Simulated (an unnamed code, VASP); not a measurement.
# Cross-check of TlIO3 between VASP and the unnamed code, part 2 of 2

One calculation is typed for both programs; each brings its own data sets. How far apart do they land? The cell is taken from a series of runs on this material, whose earlier steps may have relaxed, scaled, displaced or heated it; both programs get it as it stands.

VASP 6.6.1 and the unnamed code.

So far: Set-up; VASP: G0W0 gap, PBEsol.

## Step 3: unnamed code: G0W0 gap, PBEsol

Level of this step: the unnamed code beside VASP: G0W0 on Kohn-Sham DFT, plane waves, PBEsol (unnamed code).

The unnamed code runs on its default PAW (the set named soft_2) files.

The same cell, functional and mesh now go to the unnamed code, which takes its cutoff from its data sets.

Input file input.yaml:

```yaml
crystal:
  lattice:
    - [3.1507925805, 1.8191109445, 2.6554335853]
    - [-3.1507925805, 1.8191109445, 2.6554335853]
    - [0.0, -3.638221889, 2.6554335853]
  atoms:
    - { symbol: Tl, position: [0.00875085, 0.00875085, 0.00875085] }
    - { symbol: I, position: [0.50186733, 0.50186733, 0.50186733] }
    - { symbol: O, position: [0.90328765, 0.46189709, 0.46189709] }
    - { symbol: O, position: [0.46189709, 0.90328765, 0.46189709] }
    - { symbol: O, position: [0.46189709, 0.46189709, 0.90328765] }
kpoints:
  mp_grid: { grid: [2, 2, 2] }
hamiltonian:
  xc: pbesol
scf:
  occupations: { method: fixed }
gw:
  n_empty_bands: 60
  ecut_chi: 114.29
  qp_bands: [v2, c2]
  qp_kpoints: [[0.5, 0.5, 0.5], [0.0, 0.0, 0.0]]
  screening: { model: contour_deformation }
```

Started as:

```sh
$ dft run input.yaml --threads 4 --pin off --max-ram 7372MiB --backend cpu --events-out ev --progress --plain --runs-dir out
```

Numbers of over 12 decimals in the logs are rounded to 6 here.

Output:

```text
Engine: dft, aarch64-unknown-linux-gnu
Pseudopotentials: kind: paw
Pseudopotential: Tl, paw, valence charge 13, recommended cutoff 420 eV (normal), Tl.paw
Pseudopotential: I, paw, valence charge 17, recommended cutoff 420 eV (normal), I.paw
Pseudopotential: O, paw, valence charge 6, recommended cutoff 420 eV (normal), O.paw
Functional definition: PBEsol
  exchange = pbesol_x
  correlation = pbesol_c
Crystal: 5 atoms, lattice volume = 91.320 Å³
Basis set: ecut = 420 eV, 1779 PW (Γ)
Bands: 29, of which v1, the nominal top of the filled ones, is band 24 counted from 1 (23 counted from 0)
Symmetry: 6 space group operations
Space group: R3m (ITA 160), of the structure as read, at distance tolerance 4.5e-5 Å
k-points: 4 of 8
Non-local potential: Tl, projectors of the file, l = 0: 2, l = 1: 2, l = 2: 2, l = 3: 1
Non-local potential: I, projectors of the file, l = 0: 2, l = 1: 2, l = 2: 2, l = 3: 2
Non-local potential: O, projectors of the file, l = 0: 2, l = 1: 2, l = 2: 1
PAW form: soft (Blöchl's): semilocal exchange-correlation on the pseudo side does not see the compensation charge
PAW frozen core: Tl, regenerated for the run's functional, and the local potential with it (the file was generated under x = pbe(κ = 0.804, μ = 0.219515), c = pbe(β = 0.066725))
PAW frozen core: I, regenerated for the run's functional, and the local potential with it (the file was generated under x = pbe(κ = 0.804, μ = 0.219515), c = pbe(β = 0.066725))
PAW frozen core: O, regenerated for the run's functional, and the local potential with it (the file was generated under x = pbe(κ = 0.804, μ = 0.219515), c = pbe(β = 0.066725))
PAW one-centre angular grid: Tl, 590 points (default); XC on 64 Gauss nodes
PAW one-centre angular grid: I, 590 points (default); XC on 64 Gauss nodes
PAW one-centre angular grid: O, 110 points (default); XC on 64 Gauss nodes
Initial density: superposition of atomic densities (neutral atoms: chi_scale 0, normalization atom), corrected by the library's trained network
Initial wavefunctions: pseudopotential atomic-orbital guess
Functional: x = pbesol(κ = 0.804, μ = 0.123457), c = pbesol(β = 0.046)
SCF iter   1: F=—  HF=-20405.234895 eV  |F-HF|=—  |Δ(HF+E_count)|=         —  Δρ=1.47e-2  dr2=1.59e-1  ethr=1.77e-3  ⟨swp⟩=5.0  Hψ=549  notcnv=0  defer=10
preconditioner: auto → Resta (q_TF=auto, 2.451 Å⁻¹)  ε∞=4.7  [insulator: Δε(μ)=2.656 eV  Ē_g=12.396 eV  n_scr=26 (ndim 8)  ℏωp=24.0 eV  f_vac=0.036  ε∞_Penn≈4.7]
SCF iter   2: F=—  HF=-20405.197333 eV  |F-HF|=—  |Δ(HF+E_count)|=   3.76e-2  Δρ=4.33e-3  dr2=7.82e-3  ethr=3.31e-4  ⟨swp⟩=3.0  Hψ=216  notcnv=0  defer=11
SCF iter   3: F=—  HF=-20405.196040 eV  |F-HF|=—  |Δ(HF+E_count)|=   1.29e-3  Δρ=1.90e-3  dr2=1.59e-3  ethr=1.63e-5  ⟨swp⟩=2.8  Hψ=182  notcnv=0  defer=11
SCF iter   4: F=—  HF=-20405.196009 eV  |F-HF|=—  |Δ(HF+E_count)|=   3.08e-5  Δρ=2.83e-4  dr2=9.67e-5  ethr=3.30e-6  ⟨swp⟩=3.0  Hψ=193  notcnv=0  defer=12
SCF iter   5: F=—  HF=-20405.196024 eV  |F-HF|=—  |Δ(HF+E_count)|=   1.44e-5  Δρ=5.18e-5  dr2=4.89e-6  ethr=2.01e-7  ⟨swp⟩=2.2  Hψ=163  notcnv=0  defer=12
SCF iter   6: F=—  HF=-20405.196025 eV  |F-HF|=—  |Δ(HF+E_count)|=   1.19e-6  Δρ=1.72e-5  dr2=2.34e-7  ethr=1.02e-8  ⟨swp⟩=2.0  Hψ=202  notcnv=0  defer=12
SCF iter   7: F=-20405.196025 eV  HF=-20405.196025 eV  |F-HF|=2.16e-8  |Δ(HF+E_count)|=   6.04e-8  Δρ=4.62e-6  dr2=2.28e-8  ethr=2.08e-10  ⟨swp⟩=10.2  Hψ=477  notcnv=0
SCF 1 converged in 7 iterations: F = -20405.196025 eV  dr2 = 2.28e-8
  greatest PAW one-centre occupation: 1.000 electrons in one spin orbital (limit 2), on the I atom at site 1 (counted from 0), in its partial waves of l = 2
NSCF: frozen V_eff on 4 k-points
G₀W₀ screening: q 1/4
[... further progress lines ...]
NSCF: frozen V_eff on 1 k-points
NSCF: frozen V_eff on 1 k-points
[...]
SCF converged after 7 iterations
Free energy (F): -20405.196025 eV
Harris-Foulkes:  -20405.196025 eV  (|F-HF|=2.16e-8)
Internal energy: -20405.196025 eV  (E = F + TS)
E sigma→0 (E₀):  -20405.196025 eV
Fermi energy:    6.084801 eV
--- Per-component energies (eV) ---
  E_band       = -446.426361
  E_kinetic    = 1045.662520
  E_local      = -4151.162980  (includes V_loc(G=0)·N_el)
  E_nonlocal   = 376.182599
  E_hartree    = 1811.869538
  E_xc         = -574.302850
  E_vxc        = -550.304947  (∫ρ·V_xc dr)
  E_paw        = -15206.878571  (= ΣΔE_a)
  E_vpaw       = -790.551364  (= ΣTr[D̂ρ^β])
  E_aug_tail   = 0.007522  (compensation charges beyond the density's cutoff)
  E_ewald      = -3707.130075
  E_core_change = 0.556271  (= ΣΔE_core)
  E_smearing   = -0.000000  (= −TS)
  E_closure    = 0.000000  (closes the sum)
  Σ components = -20405.196025   (vs F -20405.196025, Δ=0.00e0)
--- Band table (eV) ---
  k-point 0: bands = [... 20 lower, 4.6305, 4.6305, 4.6958, 4.9824, 12.4948, 12.7817, 12.7817, 13.1823, ... 1 higher]
  k-point 1: bands = [... 20 lower, 4.7950, 4.9826, 4.9964, 5.8788, 9.9871, 10.4296, 12.3647, 12.5254, ... 1 higher]
  k-point 2: bands = [... 20 lower, 4.6061, 5.2533, 5.3751, 5.8475, 9.4840, 10.0578, 11.5301, 11.6491, ... 1 higher]
  k-point 3: bands = [... 20 lower, 5.1373, 5.1373, 5.4919, 6.0848, 8.7784, 8.7784, 9.7694, 12.2054, ... 1 higher]
--- G₀W₀: contour deformation, 6 samples at zero and on the imaginary axis and 1 off it, 8 q-points, 60 empty bands' worth ---
  eigenvalues of the whole cell's RPA ε∞ on this k-mesh (on a slab, of 1 + 4πα/V) = 4.9728, 6.3291, 6.3291; static W/v taken at q = 0 is 0.171513
    ik  band        ε_KS         Σx   Σc(E_QP)       V_xc       Z   E_QP_lin       E_QP  E_QP is
     0    23      4.6958   -24.4622     5.0725   -19.2499  0.7055     4.5556     4.5560  root
     0    24      4.9824   -25.2813     5.5903   -19.5072  0.7019     4.7978     4.7987  root
     0    25     12.4948    -7.1296    -3.8154   -12.1186  0.7939    13.6944    13.6684  root
     0    26     12.7817   -11.1229    -3.8616   -16.4191  0.7500    14.2791    14.2164  root
     3    23      5.4919   -25.9417     5.4917   -20.3438  0.7068     5.3854     5.3857  root
     3    24      6.0848   -22.4388     3.4763   -18.8292  0.7528     5.9513     5.9516  root
     3    25      8.7784   -11.6363    -3.2246   -16.1334  0.7797    10.0789    10.0509  root
     3    26      8.7784   -11.6363    -3.2246   -16.1334  0.7797    10.0789    10.0509  root
```

Wall time 2.2 s (4 threads of Arm Neoverse V1, shared host); peak memory 0.38 GiB.

The column dr2 measures how far the density is from self-consistency, as an energy; F and HF (Harris–Foulkes) agree once it is small.

## Step 4: Side by side

Known differences besides the potentials themselves: fixed occupations in the unnamed code, narrow Gaussian smearing in VASP; the data sets hold 48 valence electrons in the unnamed code (on its default PAW (the set named soft_2) files) and 40 in VASP; the cutoff is 420 eV in the unnamed code and 440 eV in VASP; the unnamed code makes its cores anew for this functional, VASP keeps those of its PBE data sets; VASP leaves aspherical gradient terms in its spheres out (LASPH is not set), the unnamed code keeps them; the unnamed code integrates over frequency by contour deformation, VASP on a grid of NOMEGA points; the unnamed code's G0W0 levels solve the quasiparticle equation, VASP's are linearised. Total energies have different zeros and are not compared.

The two programs side by side:

| quantity | unnamed code | VASP | difference |
| --- | --- | --- | --- |
| G0W0 gap on the mesh (eV) | 4.10 | 4.47 | -0.37 |
| Kohn-Sham gap under it (eV) | 2.69 | 2.66 | +0.03 |

VASP's log warns that its frequency grid doesn't suit quasiparticle energies on this mesh.

## Step 5: Outcome

```
difference in G0W0 gap on the mesh (G0W0 gap, PBEsol) : -0.37 eV
```

The difference in G0W0 gap on the mesh is -0.37 eV (G0W0 gap, PBEsol). The data sets hold unlike numbers of valence electrons (48 in the unnamed code and 40 in VASP), so part of the differences comes from the potentials. Part of the difference in the G0W0 gap can come from VASP's linearised levels. How closely two codes agree says nothing of how well the functional describes the real material.

## Correction: the frequency grid was too coarse

The main run discussed here is shown in an earlier part, not in this one.

The log of VASP's G0W0 run holds a warning that should have been acted on:

```text
 -----------------------------------------------------------------------------
|                                                                             |
|           W    W    AA    RRRRR   N    N  II  N    N   GGGG   !!!           |
|           W    W   A  A   R    R  NN   N  II  NN   N  G    G  !!!           |
|           W    W  A    A  R    R  N N  N  II  N N  N  G       !!!           |
|           W WW W  AAAAAA  RRRRR   N  N N  II  N  N N  G  GGG   !            |
|           WW  WW  A    A  R   R   N   NN  II  N   NN  G    G                |
|           W    W  A    A  R    R  N    N  II  N    N   GGGG   !!!           |
|                                                                             |
|     Automatic setting of frequency mesh for GW failed. Frequency mesh       |
|     properly not suitable for determining QP energies. Consider             |
|     increasing number of kpoints.                                           |
|                                                                             |
 -----------------------------------------------------------------------------
```

NOMEGA = 64 has to cover frequencies up to 181 eV, and near 10 eV its points are 1.22 eV apart. Its first step, 1.28 eV, is too large beside a starting gap of 2.66 eV. The warning suggests more k points, but the grid itself can be refined on the same mesh. A coarse grid also brings a wide broadening, because the default CSHIFT goes as OMEGAMAX/NOMEGA, and that shifts the quasiparticle levels.

The rerun takes more frequencies, sets the end of the grid's dense part (OMEGAMAX), and fixes CSHIFT so that grid and broadening can be tested one at a time. After a fresh ground state and empty bands, the GW step runs with these changes:

```diff
-NOMEGA = 64
+NOMEGA = 384
+MAXMEM = 1400
+OMEGAMAX = 30
+CSHIFT = 0.2
```

MAXMEM only caps each rank's memory. Started by `mpirun -np 8 vasp_std`, it gives these band edges in OUTCAR:

```text
 k-point   4 :       0.5000    0.5000    0.5000
  band No.  KS-energies  QP-energies   sigma(KS)   V_xc(KS)     V^pw_x(r,r')   Z            occupation Imag(sigma)
    ...
     20       1.9666       1.7804     -16.3060     -16.0567     -19.6890       0.7465       2.0000       0.0475
     21       4.6315       5.8423     -11.6996     -13.2707      -8.8023       0.7706       0.0000      -0.0381
```

All runs of the test:

| run | NOMEGA | OMEGAMAX (eV) | CSHIFT (eV) | spacing near 10 eV (eV) | grid warning | gap (eV) |
| --- | --- | --- | --- | --- | --- | --- |
| first run | 64 | default | default | 1.22 | yes | 4.473 |
| the same again | 64 | default | default | 1.22 | yes | 4.473 |
| test | 192 | 30 | 0.4 | 0.29 | no | 4.074 |
| test | 192 | 30 | 0.2 | 0.29 | no | 4.063 |
| rerun | 384 | 30 | 0.2 | 0.15 | no | 4.062 |

Doubling the grid from 192 to 384 points moves the gap by 1 meV, and the warning is gone. Halving the broadening from 0.4 to 0.2 eV moves it by 11 meV. That leaves about 0.02 eV of doubt from the frequency integration. The first run was on 1 × NVIDIA H100 80GB HBM3 (shared with other runs) with 1 MPI rank × 3 threads of AMD EPYC 7R13 (Zen 3), shared host. The new runs used another build of VASP 6.6.1, on 8 MPI ranks of AMD EPYC (Zen 4) in a virtual machine, shared host.

The quasiparticle gap on this mesh is 4.06 eV, not 4.47 eV: the first grid put it 0.41 eV (10 %) too high. The GW correction to the starting gap is +1.40 eV in place of +1.81 eV. Anything else that rests on VASP's first quasiparticle levels still carries the first grid's error. Convergence in the bands, the response cutoff and the k mesh is a separate matter, which this test doesn't settle.

Beside the unnamed code, whose run is unchanged:

| quantity (eV) | unnamed code | VASP, first | VASP, rerun | difference, first | difference, rerun |
| --- | --- | --- | --- | --- | --- |
| G0W0 gap | 4.10 | 4.47 | 4.06 | -0.37 | +0.04 |

The two programs' G0W0 gaps were 0.37 eV apart, and now are 0.04 eV apart. Most of the first difference came from VASP's frequency grid.

[Lines on the potential files, build, host, timing and source positions are cut from VASP's logs without a mark.]

[Logs are printed without paths, hosts, clocks, repeated set-up lines and the standing remarks that a program may print on its own settings, such as how far it seeks lower states.]

[Hosts, paths, dates, database ids (printed as entryN), source tags and the programs' standing remarks are cut or masked in the printed files.]
